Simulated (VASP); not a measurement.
# Lattice vibrations of LaTa

How does the lattice of LaTa vibrate? The cell is invented: it takes the structure of a Materials Project entry for YZr (space group 187 there), with all of its atoms replaced by other elements, volume scaled by an estimate. It may not be a known or stable phase.

Calculated with VASP 6.6.1; PBEsol; plane waves and PAW (Ta, La); invented cell.

Report form: the programs' logs are mostly left out.

## (1) Set-up

Symmetry: P-6m2, No. 187, hexagonal system. Conventional cell: a = 3.450 Å, b = 3.450 Å, c = 5.444 Å, α = 90.00°, β = 90.00°, γ = 120.00°. Ta has 6 La at 3.37 Å and 6 Ta at 3.45 Å nearest. La has 6 Ta at 3.37 Å and 6 La at 3.45 Å nearest. It derives from YZr. It takes the structure of a Materials Project entry for YZr (space group 187 there), with all of its atoms replaced by other elements, volume scaled by an estimate. Farther neighbours are not listed.

Structure file:

```cif
data_structure
_symmetry_space_group_name_H-M 'P-6m2'
_symmetry_Int_Tables_number 187
_cell_length_a 3.4498
_cell_length_b 3.4498
_cell_length_c 5.4440
_cell_angle_alpha 90.000
_cell_angle_beta 90.000
_cell_angle_gamma 120.000
_cell_volume 56.11
loop_
_atom_site_label
_atom_site_type_symbol
_atom_site_symmetry_multiplicity
_atom_site_Wyckoff_symbol
_atom_site_fract_x
_atom_site_fract_y
_atom_site_fract_z
_atom_site_occupancy
Ta1 Ta 1 a 0.00000 0.00000 0.00000 1
La1 La 1 d 0.33333 0.66667 0.50000 1
```

## (2) Relax the host

Cell and atoms are relaxed first, so that later runs start from this functional's own cell.

INCAR

```
SYSTEM = LaTa
PREC = Accurate
ENCUT = 350
EDIFF = 1E-06
NELM = 120
ISMEAR = 0
SIGMA = 0.05
LREAL = .FALSE.
ALGO = Normal
GGA = PS
NBANDS = 14
LORBIT = 11
LWAVE = .FALSE.
LCHARG = .FALSE.
KPAR = 4
IBRION = 2
NSW = 40
ISIF = 3
EDIFFG = -0.02
POTIM = 0.4
```

POSCAR

```
LaTa
1.0
    3.4498270000      0.0000000000      0.0000000000
   -1.7249130000      2.9876380000      0.0000000000
    0.0000000000      0.0000000000      5.4440010000
Ta La
1 1
Direct
    0.3333333300      0.6666666700      0.0000000000
    0.6666666700      0.3333333300      0.5000000000
```

KPOINTS

```
Automatic mesh
0
Gamma
6 6 4
0 0 0
```

Potentials, in the order of the species: Ta and La (PBE family, release 64).

Launch:

```sh
$ mpirun -np 4 vasp_std
```

Run time: 17 s. Hardware: 4 MPI ranks of Intel Xeon Platinum 8488C (Sapphire Rapids), shared host; peak memory 0.65 GiB; 66 s of CPU time.

The k-mesh is coarse for a metal. The PAW data sets were made with PBE, which is usual practice but a small mismatch for other functionals. After so large a change of volume the plane waves of the start cell no longer fit, so the final stress carries a basis-set error. The data set Ta keeps the semicore shell frozen, which is cheaper and a little less accurate. The run keeps the 12 symmetry operations of its start, so it cannot find a distortion of lower symmetry.

The steps of the relaxation:

| step | energy less that of the first step (eV) | largest force (eV/Å) | pressure (GPa) | volume (Å³) |
| --- | --- | --- | --- | --- |
| 1 | 0.0000 | 0.0000 | -10.98 | 56.11 |
| 2 | -0.4211 | 0.0000 | 3.35 | 44.50 |
| 3 | -0.4309 | 0.0000 | 0.89 | 45.78 |
| 4 | -0.4795 | 0.0000 | 0.95 | 45.47 |
| 5 | -0.4832 | 0.0000 | 1.32 | 45.24 |
| 6 | -0.4846 | 0.0000 | 1.15 | 45.32 |
| 7 | -0.4860 | 0.0000 | -0.61 | 46.24 |
| 8 | -0.4866 | 0.0000 | 0.01 | 45.91 |

| conventional cell, symmetrised | before | after | change |
| --- | --- | --- | --- |
| a (Å) | 3.450 | 3.121 | -9.5 % |
| b (Å) | 3.450 | 3.121 | -9.5 % |
| c (Å) | 5.444 | 5.441 | -0.1 % |
| volume (Å³/atom) | 28.06 | 22.95 | -18.2 % |

The relaxed structure:

```xyz
2
Lattice="3.1212 0.0000 0.0000 -1.5606 2.7031 0.0000 0.0000 0.0000 5.4411" Properties=species:S:1:pos:R:3 pbc="T T T"
Ta    0.0000    1.8020    0.0000
La    1.5606    0.9010    2.7206
```

This step gave:

* electronic cycles: 79
* electrons: 16
* free energy (TOTEN): -16.57 eV
* energy at zero smearing: -16.57 eV
* Fermi energy: 8.758 eV
* pressure: 0.007899 GPa
* labelled metallic, from the levels on this mesh: yes

The run ended after 8 ionic steps, 0.487 eV below its first step, once forces and stress met EDIFFG = -0.02.

## (3) Tight relaxation

Force constants are second derivatives, so residual forces and stress must first be far smaller than in an ordinary relaxation. Smearing and mesh differ from the relaxation before, which can move the cell too.

INCAR

```
SYSTEM = LaTa
PREC = Accurate
ENCUT = 350
EDIFF = 1E-08
NELM = 120
ISMEAR = 1
SIGMA = 0.2
LREAL = .FALSE.
ALGO = Fast
GGA = PS
NBANDS = 14
LORBIT = 11
LWAVE = .FALSE.
LCHARG = .FALSE.
KPAR = 4
IBRION = 1
NSW = 30
ISIF = 3
EDIFFG = -0.002
POTIM = 0.4
```

POSCAR

```
LaTa
1.0
    3.1212232250     -0.0000000533      0.0000000000
   -1.5606112062      2.7030587595      0.0000000000
    0.0000000000      0.0000000000      5.4411001379
Ta La
1 1
Direct
    0.3333333300      0.6666666700      0.0000000000
    0.6666666700      0.3333333300      0.5000000000
```

KPOINTS

```
Automatic mesh
0
Gamma
12 12 6
0 0 0
```

Launch:

```sh
$ mpirun -np 4 vasp_std
```

Wall time 53 s (4 MPI ranks); peak memory 0.68 GiB.

Relaxation path:

| step | energy less that of the first step (eV) | largest force (eV/Å) | pressure (GPa) | volume (Å³) |
| --- | --- | --- | --- | --- |
| 1 | 0.0000 | 0.0000 | -0.75 | 45.91 |
| 2 | -0.0035 | 0.0000 | 0.36 | 45.33 |
| 3 | -0.0040 | 0.0000 | -0.07 | 45.54 |
| 4 | -0.0041 | 0.0000 | 0.01 | 45.50 |

| conventional cell, symmetrised | before | after | change |
| --- | --- | --- | --- |
| a (Å) | 3.121 | 3.094 | -0.9 % |
| b (Å) | 3.121 | 3.094 | -0.9 % |
| c (Å) | 5.441 | 5.487 | +0.8 % |
| volume (Å³/atom) | 22.95 | 22.75 | -0.9 % |

Final coordinates:

```
Ta La
1.0
     3.09438    0.00000    0.00000
    -1.54719    2.67981    0.00000
     0.00000    0.00000    5.48711
Ta La
1 1
Direct
  0.33333 0.66667 0.00000
  0.66667 0.33333 0.50000
```

This step gave:

| Quantity | Value |
| --- | --- |
| electronic cycles | 145 |
| free energy (TOTEN) | -16.63 eV |
| energy at zero smearing | -16.63 eV |
| Fermi energy | 8.902 eV |
| pressure | 0.009558 GPa |

The run ended after 4 ionic steps, 0.004 eV below its first step, once forces and stress met EDIFFG = -0.002.

## (4) Force constants in the supercell

System of this step: LaTa. Symmetry: P-6m2, No. 187, hexagonal system. Conventional cell: a = 3.094 Å, b = 3.094 Å, c = 5.487 Å, α = 90.00°, β = 90.00°, γ = 120.00°. Nearest to Ta lie 6 Ta at 3.09 Å and 6 La at 3.27 Å. La has 6 La at 3.09 Å and 6 Ta at 3.27 Å nearest. it takes the structure of a Materials Project entry for YZr (space group 187 there), with all of its atoms replaced by other elements, volume scaled by an estimate. Farther neighbours are not listed.

Each independent atom is moved by 0.015 Å both ways; the forces give the force constants out to half the supercell.

INCAR

```
SYSTEM = LaTa
PREC = Accurate
ENCUT = 350
EDIFF = 1E-07
NELM = 120
ISMEAR = 1
SIGMA = 0.2
LREAL = Auto
ALGO = Fast
GGA = PS
LWAVE = .FALSE.
LCHARG = .FALSE.
KPAR = 4
IBRION = 6
NSW = 1
NFREE = 2
POTIM = 0.015
ISIF = 0
ADDGRID = .TRUE.
```

POSCAR

```
LaTa
1.0
    9.2831297046     -0.0000001692      0.0000000000
   -4.6415636532      8.0394266127      0.0000000000
    0.0000000000      0.0000000000     10.9742294426
Ta La
18 18
Direct
    0.1111111100      0.2222222233      0.0000000000
    0.1111111100      0.2222222233      0.5000000000
    0.1111111100      0.5555555567      0.0000000000
    0.1111111100      0.5555555567      0.5000000000
    0.1111111100      0.8888888900      0.0000000000
    0.1111111100      0.8888888900      0.5000000000
    0.4444444433      0.2222222233      0.0000000000
    0.4444444433      0.2222222233      0.5000000000
    0.4444444433      0.5555555567      0.0000000000
    0.4444444433      0.5555555567      0.5000000000
    0.4444444433      0.8888888900      0.0000000000
    0.4444444433      0.8888888900      0.5000000000
    0.7777777767      0.2222222233      0.0000000000
    0.7777777767      0.2222222233      0.5000000000
    0.7777777767      0.5555555567      0.0000000000
    0.7777777767      0.5555555567      0.5000000000
    0.7777777767      0.8888888900      0.0000000000
    0.7777777767      0.8888888900      0.5000000000
    0.2222222233      0.1111111100      0.2500000000
    0.2222222233      0.1111111100      0.7500000000
    0.2222222233      0.4444444433      0.2500000000
    0.2222222233      0.4444444433      0.7500000000
    0.2222222233      0.7777777767      0.2500000000
    0.2222222233      0.7777777767      0.7500000000
    0.5555555567      0.1111111100      0.2500000000
    0.5555555567      0.1111111100      0.7500000000
    0.5555555567      0.4444444433      0.2500000000
    0.5555555567      0.4444444433      0.7500000000
    0.5555555567      0.7777777767      0.2500000000
    0.5555555567      0.7777777767      0.7500000000
    0.8888888900      0.1111111100      0.2500000000
    0.8888888900      0.1111111100      0.7500000000
    0.8888888900      0.4444444433      0.2500000000
    0.8888888900      0.4444444433      0.7500000000
    0.8888888900      0.7777777767      0.2500000000
    0.8888888900      0.7777777767      0.7500000000
```

KPOINTS

```
Automatic mesh
0
Gamma
4 4 3
0 0 0
```

Launch:

```sh
$ mpirun -np 4 vasp_std
```

Run time: 2 h. Hardware: 4 MPI ranks.

The run was stopped at its time limit, so it gives no result of its own.

## (5) What came out

```
result : none
```

**Reading.** The session ends without its result: «force constants in the supercell» met its time limit.

## Getting the failed run to converge

The phonon run in step 4 didn't reach self-consistency before its time ran out. Late in its longest cycle it stood at:

```text
RMM: 117    -0.299393743916E+03    0.10475E-04    0.96570E-05  3331   0.566E-03    0.181E-02
RMM: 118    -0.299393734497E+03    0.94188E-05    0.93328E-05  2632   0.485E-03    0.176E-02
RMM: 119    -0.299393727693E+03    0.68038E-05    0.98619E-05  2278   0.518E-03    0.190E-02
```

The new tries, beside the failed run:

| run | outcome | wall time |
| --- | --- | --- |
| first run | out of time | 2 h |
| the same settings | not converged | 72 min |
| Davidson's method in place of the faster RMM-DIIS and more electronic steps | converged | 37 min |

The first run was on 4 MPI ranks of Intel Xeon Platinum 8488C (Sapphire Rapids), shared host. The new runs used another build of VASP 6.6.1, on 32 MPI ranks of AMD EPYC (Zen 3) in a virtual machine, shared host. The input that worked differs from the first in these lines:

```diff
-NELM = 120
+NELM = 400
-ALGO = Fast
+ALGO = Normal
```

VASP rounds the bands to 176 for these ranks. Started by `mpirun -np 32 vasp_std`, it ends with:

```text
DAV:   9    -0.299392597269E+03    0.30804E-06   -0.38019E-06  5632   0.691E-03    0.234E-03
DAV:  10    -0.299392597160E+03    0.10823E-06   -0.83409E-07  3896   0.333E-03    0.120E-03
DAV:  11    -0.299392597168E+03   -0.78689E-08   -0.15853E-07  2520   0.229E-03
   9 F= -.29939260E+03 E0= -.29940279E+03  d E =0.305694E-01
 Finite differences progress:
  Degree of freedom:   4/  4
  Displacement:        2/  2
  Total:               8/  8
```

Among its results: highest mode 136.4 cm⁻¹. It has 18 imaginary modes beyond 10 cm⁻¹, down to 56i cm⁻¹, so the structure isn't stable in this calculation.

[Lines on the potential files, build, host, timing and source positions are cut from VASP's logs without a mark.]

[Logs are printed without paths, hosts, clocks, repeated set-up lines and the standing remarks that a program may print on its own settings, such as how far it seeks lower states.]

[Hosts, paths, dates, database ids (printed as entryN), source tags and the programs' standing remarks are cut or masked in the printed files.]

[Runs that stopped without an error message from VASP are left out.]
